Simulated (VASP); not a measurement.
# GW-BSE spectrum of CsSnBr3, part 2 of 3

Aim: the optical spectrum of CsSnBr3 with the electron-hole interaction. The cell has space group Pm-3m, a computed entry that need not be the common form of this compound. The start is a computed cell from the Materials Project.

VASP 6.6.1, plane waves and PAW; the level of theory is named at each step.

So far. Step 2 (Ground state): The cell has a gap of 0.498 eV on mesh and path. Spin-orbit coupling is left out, which can shift or reorder these edges. Step 3 (Empty bands): WAVECAR now holds 456 bands for 44 electrons. Its independent-particle dielectric tensor has xx, yy, zz = 23.6, 23.6, 23.6 on this mesh, which isn't tested for convergence in mesh or bands and lacks local fields.

### 4. G0W0

This step: G0W0 on PBE; plane waves and PAW (Cs_sv_GW, Sn_d_GW, Br_GW) (VASP 6.6.1).

One pass of GW corrects the levels to first order, with G and W from the starting orbitals. LWAVE keeps the quasiparticle levels in WAVECAR, and the W files hold the screened interaction for the next step.

Input file INCAR:

```
SYSTEM = CsSnBr3
PREC = Accurate
ENCUT = 300
ISMEAR = 0
SIGMA = 0.01
LREAL = .FALSE.
GGA = PE
NBANDS = 456
ALGO = EVGW0
NELMGW = 1
ENCUTGW = 100
NOMEGA = 48
PRECFOCK = Fast
NBANDSGW = 32
LWAVE = .TRUE.
LCHARG = .FALSE.
```

Input file POSCAR:

```
CsSnBr3
1.0
    5.8390056100      0.0000000000      0.0000000000
    0.0000000000      5.8390056100      0.0000000000
    0.0000000000      0.0000000000      5.8390056100
Cs Sn Br
1 1 3
Direct
    0.0000000000      0.0000000000      0.0000000000
    0.5000000000      0.5000000000      0.5000000000
    0.5000000000      0.0000000000      0.5000000000
    0.5000000000      0.5000000000      0.0000000000
    0.0000000000      0.5000000000      0.5000000000
```

Input file KPOINTS:

```
Automatic mesh
0
Gamma
4 4 4
0 0 0
```

The projector-augmented-wave data sets are Cs_sv_GW, Sn_d_GW and Br_GW (PBE family, release 64).

Started as:

```bash
mpirun -np 8 vasp_std
```

The log of the run:

```text
[banner, memory and clock lines left out]
running    8 mpi-ranks, on    1 nodes
 distrk:  each k-point on    8 cores,    1 groups
 distr:  one band on    1 cores,    8 groups

 POSCAR found type information on POSCAR CsSnBr
 POSCAR found :  3 types and       5 ions
 [... a notice as in an earlier step ...]

|                                                                             |
|           W    W    AA    RRRRR   N    N  II  N    N   GGGG   !!!           |
|           W    W   A  A   R    R  NN   N  II  NN   N  G    G  !!!           |
|           W    W  A    A  R    R  N N  N  II  N N  N  G       !!!           |
|           W WW W  AAAAAA  RRRRR   N  N N  II  N  N N  G  GGG   !            |
|           WW  WW  A    A  R   R   N   NN  II  N   NN  G    G                |
|           W    W  A    A  R    R  N    N  II  N    N   GGGG   !!!           |
|                                                                             |
|     The default for ENCUTGWSOFT is different in this version of VASP.       |
|     please manually set ENCUTGWSOFT =100 in the INCAR file.                 |
|                                                                             |

 LDA part: xc-table for (Slater+PW92), standard interpolation
 found WAVECAR, reading the header
 POSCAR, INCAR and KPOINTS ok, starting setup
 FFT: planning ... GRIDC
 FFT: planning ... GRID_SOFT
 FFT: planning ... GRID
 reading WAVECAR
 the WAVECAR file was read successfully
 initial charge from wavefunction
 available memory per node:     35.67 GB, setting MAXMEM to     36528

 The Fermi energy was updated, please check that it is located mid-gap
 values below the HOMO (VB) or above the LUMO (CB) will cause erroneous energies
 E-fermi :   2.4027

 calculate exact exchange contribution
 the WAVEDER file was read successfully
|                                                                             |
|           W    W    AA    RRRRR   N    N  II  N    N   GGGG   !!!           |
|           W    W   A  A   R    R  NN   N  II  NN   N  G    G  !!!           |
|           W    W  A    A  R    R  N N  N  II  N N  N  G       !!!           |
|           W WW W  AAAAAA  RRRRR   N  N N  II  N  N N  G  GGG   !            |
|           WW  WW  A    A  R   R   N   NN  II  N   NN  G    G                |
|           W    W  A    A  R    R  N    N  II  N    N   GGGG   !!!           |
|                                                                             |
|     Automatic setting of frequency mesh for GW failed. Frequency mesh       |
|     properly not suitable for determining QP energies. Consider             |
|     increasing number of kpoints.                                           |
|                                                                             |

energies w=
    0.000    0.000    0.337    0.000    0.672    0.000    1.004    0.000
    1.333    0.000    1.656    0.000    1.974    0.000    2.287    0.000
    2.594    0.000    2.894    0.000    3.190    0.000    3.480    0.000
    3.767    0.000    4.050    0.000    4.331    0.000    4.610    0.000
    4.890    0.000    5.170    0.000    5.452    0.000    5.738    0.000
    6.030    0.000    6.328    0.000    6.635    0.000    6.952    0.000
    7.283    0.000    7.630    0.000    7.995    0.000    8.384    0.000
    8.800    0.000    9.248    0.000    9.736    0.000   10.272    0.000
   10.865    0.000   11.529    0.000   12.281    0.000   13.141    0.000
   14.143    0.000   15.324    0.000   16.743    0.000   18.484    0.000
   20.673    0.000   23.510    0.000   27.335    0.000   32.763    0.000
   41.053    0.000   55.231    0.000   84.877    0.000  184.880    0.000
 responsefunction array rank=     472
 LDA part: xc-table for (Slater+PW92), standard interpolation

 min. memory requirement per mpi rank    563.0 MB, per node   4504.3 MB

 allocating   6 responsefunctions rank=   472
 shmem allocating  48 responsefunctions rank=   472
 response function shared by NCSHMEM nodes    1
 Doing            6  frequencies on each core in blocks of           48
NQ=   1    0.0000    0.0000    0.0000,
|.........|.........|.........|.........|.........|.........|.........|.........
 performed       1513000 updates of chi_q(r,r)
[... 18 lines left out ...]
|.........|.........|.........|.........|.........|.........|.........|.........
 performed      13545000 updates of chi_q(r,r)
 total number of BLAS operations      22588.69 Gflops
NQ=   7    0.2500    0.2500    0.2500,
|.........|.........|.........|.........|.........|.........|.........|.........
 performed      15817000 updates of chi_q(r,r)
 total number of BLAS operations      26156.92 Gflops
NQ=   8    0.5000    0.2500    0.2500,
|.........|.........|.........|.........|.........|.........|.........|.........
 performed      18498000 updates of chi_q(r,r)
 total number of BLAS operations      30462.17 Gflops
NQ=   9    0.5000    0.5000    0.2500,
|.........|.........|.........|.........|.........|.........|.........|.........
 performed      20887000 updates of chi_q(r,r)
 total number of BLAS operations      34437.08 Gflops
NQ=  10    0.5000    0.5000    0.5000,
|.........|.........|.........|.........|.........|.........|.........|.........
 performed      22400000 updates of chi_q(r,r)
 total number of BLAS operations      36697.45 Gflops
 resolving degeneracies of screened two electron integrals

 calculate QP shifts <psi_nk| G(iteration)W_0 |psi_nk>: iteration 1
 writing wavefunctions
 entering main loop
```

Elapsed: 5.4 min, on 8 MPI ranks of Intel Xeon 6975P-C (Granite Rapids), shared host; peak memory 4.9 GiB.

OUTCAR, selected parts (step 4):

```text
The static configuration has the point symmetry O_h .

 Found     10 irreducible k-points:

   k-points           NKPTS =     10   k-points in BZ     NKDIM =     64   number of bands    NBANDS=    456

   NELECT =      44.0000    total number of electrons

 E-fermi :   2.4027

 QP shifts <psi_nk| G(iteration)W_0 |psi_nk>: iteration 1
 for sc-GW calculations column KS-energies equals QP-energies in previous step
 and V_xc(KS)=  KS-energies - (<T + V_ion + V_H > + <T+V_H+V_ion>^1  + <V_x>^1)
 k-point   1 :       0.0000    0.0000    0.0000
  band No.  KS-energies  QP-energies   sigma(KS)   V_xc(KS)     V^pw_x(r,r')   Z            occupation Imag(sigma)
    ...
     19      -0.8356      -1.8816     -13.6948     -12.2190     -16.2130       0.7088       2.0000       0.2073
     20      -0.7056      -1.6751     -13.8748     -12.5104     -16.3058       0.7106       2.0000       0.2051
     21      -0.7056      -1.6751     -13.8748     -12.5104     -16.3058       0.7106       2.0000       0.2051
     22      -0.7056      -1.6751     -13.8748     -12.5104     -16.3058       0.7106       2.0000       0.2051
     23       4.4032       4.5773      -5.9450      -6.1622      -2.6306       0.8021       0.0000      -0.1122
     24       5.4480       5.7596      -5.9621      -6.3511      -2.7000       0.8009       0.0000      -0.1163
     25       5.4480       5.7596      -5.9621      -6.3511      -2.7000       0.8009       0.0000      -0.1163
     26       6.0986       6.4896      -6.8145      -7.3114      -3.3146       0.7869       0.0000      -0.1260
    ...

 k-point   2 :       0.2500    0.0000    0.0000
  band No.  KS-energies  QP-energies   sigma(KS)   V_xc(KS)     V^pw_x(r,r')   Z            occupation Imag(sigma)
    ...
     19      -0.9043      -1.9558     -13.5323     -12.0482     -16.0440       0.7086       2.0000       0.2079
     20      -0.7715      -1.7602     -13.7793     -12.3866     -16.2324       0.7099       2.0000       0.2063
     21      -0.7715      -1.7602     -13.7793     -12.3866     -16.2324       0.7099       2.0000       0.2063
     22      -0.6018      -1.4529     -13.6294     -12.4420     -15.6975       0.7167       2.0000       0.2037
     23       4.9730       5.2127      -6.7632      -7.0670      -3.3816       0.7893       0.0000      -0.1149
     24       5.3725       5.7548     -10.1243     -10.6422      -6.1989       0.7383       0.0000      -0.1587
     25       5.8349       6.1690      -6.1391      -6.5589      -2.8127       0.7958       0.0000      -0.1193
     26       5.9016       6.2832      -6.2802      -6.7600      -2.9810       0.7954       0.0000      -0.1165
    ...

 k-point   3 :       0.5000    0.0000    0.0000
  band No.  KS-energies  QP-energies   sigma(KS)   V_xc(KS)     V^pw_x(r,r')   Z            occupation Imag(sigma)
    ...
     19      -0.9696      -2.0247     -13.3868     -11.8948     -15.8954       0.7071       2.0000       0.2088
     20      -0.8220      -1.8274     -13.6856     -12.2681     -16.1576       0.7093       2.0000       0.2073
     21      -0.8220      -1.8274     -13.6856     -12.2681     -16.1576       0.7093       2.0000       0.2073
     22       0.1688      -0.4548     -13.7139     -12.8616     -15.0520       0.7318       2.0000       0.1843
     23       3.6345       3.9470     -10.1170     -10.5339      -6.6346       0.7494       0.0000      -0.0938
     24       5.8404       6.1959      -6.6648      -7.1143      -3.2799       0.7907       0.0000      -0.1163
     25       6.4652       6.6232      -6.2168      -6.4175      -2.7330       0.7878       0.0000      -0.1343
     26       6.4919       6.9904      -6.7123      -7.3433      -3.3639       0.7900       0.0000      -0.1173
    ...

[... 7 parts as in an earlier step ...]

[... 5 further parts left out ...]
```

This step gave:

| Quantity | Value |
| --- | --- |
| quasiparticle gap on the mesh | 1.121 eV |
| smallest direct quasiparticle gap on the mesh | 1.121 eV |
| gap of the starting orbitals on the mesh | 0.4975 eV |

GW takes the gap from 0.498 to 1.121 eV. Spin-orbit coupling is left out. The value holds for 456 bands, ENCUTGW = 100 eV and this mesh, and isn't shown to be converged in them. VASP warns that the automatic setting of its frequency mesh failed and advises more k points, so the value is in doubt.

### 5. BSE, Tamm-Dancoff

This step: BSE on G0W0 on PBE; plane waves and PAW (Cs_sv_GW, Sn_d_GW, Br_GW) (VASP 6.6.1).

The Bethe-Salpeter equation adds the screened attraction of electron and hole to the quasiparticle pairs; ANTIRES = 0 leaves out the coupling to antiresonant pairs.

Input file INCAR:

```
SYSTEM = CsSnBr3
PREC = Accurate
ENCUT = 300
ISMEAR = 0
SIGMA = 0.01
LREAL = .FALSE.
GGA = PE
NBANDS = 456
ALGO = BSE
NBANDSO = 6
NBANDSV = 6
OMEGAMAX = 25
NEDOS = 1000
CSHIFT = 0.1
PRECFOCK = Fast
LWAVE = .FALSE.
LCHARG = .FALSE.
ENCUTGW = 100
ANTIRES = 0
```

POSCAR is that of step 4.

KPOINTS is that of step 4.

Started as:

```bash
mpirun -np 8 vasp_std
```

The log of the run:

```text
[banner, memory and clock lines left out]
running    8 mpi-ranks, on    1 nodes
 distrk:  each k-point on    8 cores,    1 groups
 distr:  one band on    1 cores,    8 groups

 POSCAR found type information on POSCAR CsSnBr
 POSCAR found :  3 types and       5 ions
|                                                                             |
|           W    W    AA    RRRRR   N    N  II  N    N   GGGG   !!!           |
|           W    W   A  A   R    R  NN   N  II  NN   N  G    G  !!!           |
|           W    W  A    A  R    R  N N  N  II  N N  N  G       !!!           |
|           W WW W  AAAAAA  RRRRR   N  N N  II  N  N N  G  GGG   !            |
|           WW  WW  A    A  R   R   N   NN  II  N   NN  G    G                |
|           W    W  A    A  R    R  N    N  II  N    N   GGGG   !!!           |
|                                                                             |
|     For optimal performance we recommend to set                             |
|       NCORE = 2 up to number-of-cores-per-socket                            |
|     NCORE specifies how many cores store one orbital (NPAR=cpu/NCORE).      |
|     This setting can greatly improve the performance of VASP for DFT.       |
|     The default, NCORE=1 might be grossly inefficient on modern             |
|     multi-core architectures or massively parallel machines. Do your [...]  |
|     Unfortunately you need to use the default for GW and RPA                |
|     calculations (for HF NCORE is supported but not extensively tested      |
|     yet).                                                                   |
|                                                                             |

|                                                                             |
|           W    W    AA    RRRRR   N    N  II  N    N   GGGG   !!!           |
|           W    W   A  A   R    R  NN   N  II  NN   N  G    G  !!!           |
|           W    W  A    A  R    R  N N  N  II  N N  N  G       !!!           |
|           W WW W  AAAAAA  RRRRR   N  N N  II  N  N N  G  GGG   !            |
|           WW  WW  A    A  R   R   N   NN  II  N   NN  G    G                |
|           W    W  A    A  R    R  N    N  II  N    N   GGGG   !!!           |
|                                                                             |
|     The default for ENCUTGWSOFT is different in this version of VASP.       |
|     please manually set ENCUTGWSOFT =100 in the INCAR file.                 |
|                                                                             |

 LDA part: xc-table for (Slater+PW92), standard interpolation
 found WAVECAR, reading the header
 POSCAR, INCAR and KPOINTS ok, starting setup
 FFT: planning ... GRIDC
 FFT: planning ... GRID_SOFT
 FFT: planning ... GRID
 reading WAVECAR
 the WAVECAR file was read successfully
 initial charge from wavefunction
 available memory per node:     35.92 GB, setting MAXMEM to     36778

 The Fermi energy was updated, please check that it is located mid-gap
 values below the HOMO (VB) or above the LUMO (CB) will cause erroneous energies
 E-fermi :   2.3214

 the WAVEDER file was read successfully
 responsefunction array rank=     472

 min. memory requirement per mpi rank    322.3 MB, per node   2578.1 MB

 Doing            0  frequencies on each core in blocks of            0
 Found all WFULLXXXX.tmp files
 reading now WFULL0001.tmp
 reading now WFULL0002.tmp
 reading now WFULL0003.tmp
 reading now WFULL0004.tmp
 reading now WFULL0005.tmp
 reading now WFULL0006.tmp
 reading now WFULL0007.tmp
 reading now WFULL0008.tmp
 reading now WFULL0009.tmp
 reading now WFULL0010.tmp
 parallelization over k-points
 Using distributed matrix
 Using distributed eigensolver
 allocating two-electron 4 orbital integral table    6    6    6    6
 BSE setting up matrix
 available memory per node:     35.55 GB, setting MAXMEM to     36398
 Calculate matrix elements of the BSE Hamiltonian:
 Workload is divided into blocks of two-electron 4 orbital integrals computed in
  parallel.
 Each block/integral has dimensions  of (   6,   6,   6,   6) orbitals
 Total number of blocks/integrals:                 2080
 Number of spins:                                     1
 Number of kpoints:                                  64
 Spin channel:                                        1
  Number of blocks of unoccupied bands:               1
  Number of blocks of occupied bands:                 1
 Number of rows/columns of blocks:                   64

                                                        Time (sec)
               Integrals                 Ranks       Real         CPU
  [         1 -        512/      2080]     8         1.41        0.00
  [       513 -       1024/      2080]     8         2.76        0.00
  [      1025 -       1536/      2080]     8         4.41        0.00
  [      1537 -       2048/      2080]     8         6.18        0.00
  [      2049 -       2080/      2080]     8         6.36        0.00

 BSE redistributing all elements
 BSE diagonalizing matrix PDSYEVX_ZHEEVX_DESC
 BSE calculating oscillator strength
```

Elapsed: 10 s, on 8 MPI ranks; peak memory 4.8 GiB.

OUTCAR, selected parts (step 5):

```text
   NELECT =      44.0000    total number of electrons

 E-fermi :   2.3214

[... 8 parts as in an earlier step ...]

[... 2 further parts left out ...]
```

This step gave:

```
lowest excitation : 0.9961 eV
```

The imaginary dielectric function, xx has structure finer than the step of the table below, so its rows give means over 1 eV, whole bins alone (the curve runs from 0 to 25 eV). Peaks (eV: height): 1.0: 48.8, 2.1: 29.0, 3.1: 13.5.

From 6 filled and 6 empty bands alone, without any pair above OMEGAMAX = 25 eV, so strength is missing wherever others contribute; lines are broadened by CSHIFT, which also makes the tail under the first line. Table of imaginary dielectric function, xx by photon energy; means over each step:

```csv
photon energy (eV),"imaginary dielectric function, xx"
1,13.6
2,8.97
3,6.01
4,2.89
5,1.61
6,1.59
7,1.61
8,1.81
9,0.746
10,0.0914
11,0.0262
12,0.0156
13,0.0106
14,0.00775
15,0.00588
16,0.00463
```

Some of the lowest 40 states alone, with states under 2.5 meV apart joined, scaled to the strongest line shown. Exciton lines, with heights relative to the strongest:

```csv
position (eV),lines merged,oscillator strength
0.996,3,100
2.066,3,59
2.158,3,0.0
2.168,3,0.0
2.174,3,0.0
2.646,3,14
2.668,3,0.0
3.144,3,27
3.237,3,0.0
3.246,3,0.0
3.267,3,0.0
3.672,3,11
```

The lowest excitation lies at 0.996 eV, -125 meV against the direct gap of these orbitals, a distance that this coarse mesh makes far too large. Peak heights aren't converged with the mesh, least of all at the onset.

### Correction: the frequency grid was too coarse

Before these numbers are used, one warning in the log of the run of step 4 needs an answer:

```text
 -----------------------------------------------------------------------------
|                                                                             |
|           W    W    AA    RRRRR   N    N  II  N    N   GGGG   !!!           |
|           W    W   A  A   R    R  NN   N  II  NN   N  G    G  !!!           |
|           W    W  A    A  R    R  N N  N  II  N N  N  G       !!!           |
|           W WW W  AAAAAA  RRRRR   N  N N  II  N  N N  G  GGG   !            |
|           WW  WW  A    A  R   R   N   NN  II  N   NN  G    G                |
|           W    W  A    A  R    R  N    N  II  N    N   GGGG   !!!           |
|                                                                             |
|     Automatic setting of frequency mesh for GW failed. Frequency mesh       |
|     properly not suitable for determining QP energies. Consider             |
|     increasing number of kpoints.                                           |
|                                                                             |
 -----------------------------------------------------------------------------
```

The input set NOMEGA = 48 and nothing else about the grid, which reaches 185 eV with a spacing of 0.54 eV near 10 eV. Its first step, 0.34 eV, is too large beside a starting gap of 0.50 eV. The warning suggests more k points, but the grid itself can be refined on the same mesh. Unless CSHIFT is set, fewer frequencies also mean a wider broadening of the response, and a wide broadening shifts the quasiparticle levels.

The cure is more frequencies, with the end of the grid's dense part (OMEGAMAX) set by hand. CSHIFT is fixed as well, or the broadening would change with every grid. After a fresh ground state and empty bands, the GW step runs with these changes:

```diff
-NOMEGA = 48
+NOMEGA = 384
+MAXMEM = 1400
+OMEGAMAX = 30
+CSHIFT = 0.2
```

MAXMEM only caps each rank's memory. All runs of the test:

| run | NOMEGA | OMEGAMAX (eV) | CSHIFT (eV) | spacing near 10 eV (eV) | grid warning | gap (eV) | wall time |
| --- | --- | --- | --- | --- | --- | --- | --- |
| first run | 48 | default | default | 0.54 | yes | 1.121 | 5.4 min |
| the same again | 48 | default | default | 0.54 | yes | 1.121 | 7.1 min |
| test | 192 | 30 | 0.4 | 0.17 | no | 1.100 | 6.7 min |
| test | 192 | 30 | 0.2 | 0.17 | no | 1.039 | 9.3 min |
| rerun | 384 | 30 | 0.2 | 0.15 | no | 1.037 | 12 min |
| test | 384 | 30 | 0.1 | 0.15 | no | 1.010 | 12 min |

Doubling the grid from 192 to 384 points moves the gap by 2 meV, and the warning is gone. By the logs the larger grid is hardly any finer near 10 eV, so it doesn't test the spacing there. Halving the broadening from 0.4 to 0.2 eV moves it by 61 meV, and halving it again by 27 meV. Apart from that spacing, that leaves about 0.06 eV of doubt from the frequency integration. The first run was on 8 MPI ranks of Intel Xeon 6975P-C (Granite Rapids), shared host. The new runs used another build of VASP 6.6.1, on 12 MPI ranks of AMD EPYC (Zen 4) in a virtual machine, shared host.

The Bethe-Salpeter steps read the quasiparticle levels and the screening, so they were run again on the new ones:

| step | lowest excitation, first (eV) | rerun (eV) | below the direct gap, first (eV) | below it, rerun (eV) | wall time |
| --- | --- | --- | --- | --- | --- |
| BSE, Tamm-Dancoff | 0.996 | 0.945 | 0.125 | 0.092 | 10 s → 19 s |

The quasiparticle gap on this mesh is 1.04 eV, not 1.12 eV: the first grid put it 0.08 eV (8 %) too high. The GW correction to the starting gap is +0.54 eV in place of +0.62 eV. Anything else that rests on VASP's first quasiparticle levels still carries the first grid's error. The reruns keep the bands, response cutoff and k mesh of the first, so they say nothing about convergence in those.

(Continued in part 3 of 3.)

[Lines on the potential files, build, host, timing and source positions are cut from VASP's logs without a mark.]

[Logs are printed without paths, hosts, clocks, repeated set-up lines and the standing remarks that a program may print on its own settings, such as how far it seeks lower states.]

[Hosts, paths, dates, database ids (printed as entryN), source tags and the programs' standing remarks are cut or masked in the printed files.]

[Pressures printed for these runs are not shown converged in the cutoff: they can be off by several GPa and have the wrong sign.]

[In band tables of VASP the shares of atoms and orbitals are scaled to a sum of 1 inside the atoms' spheres.]
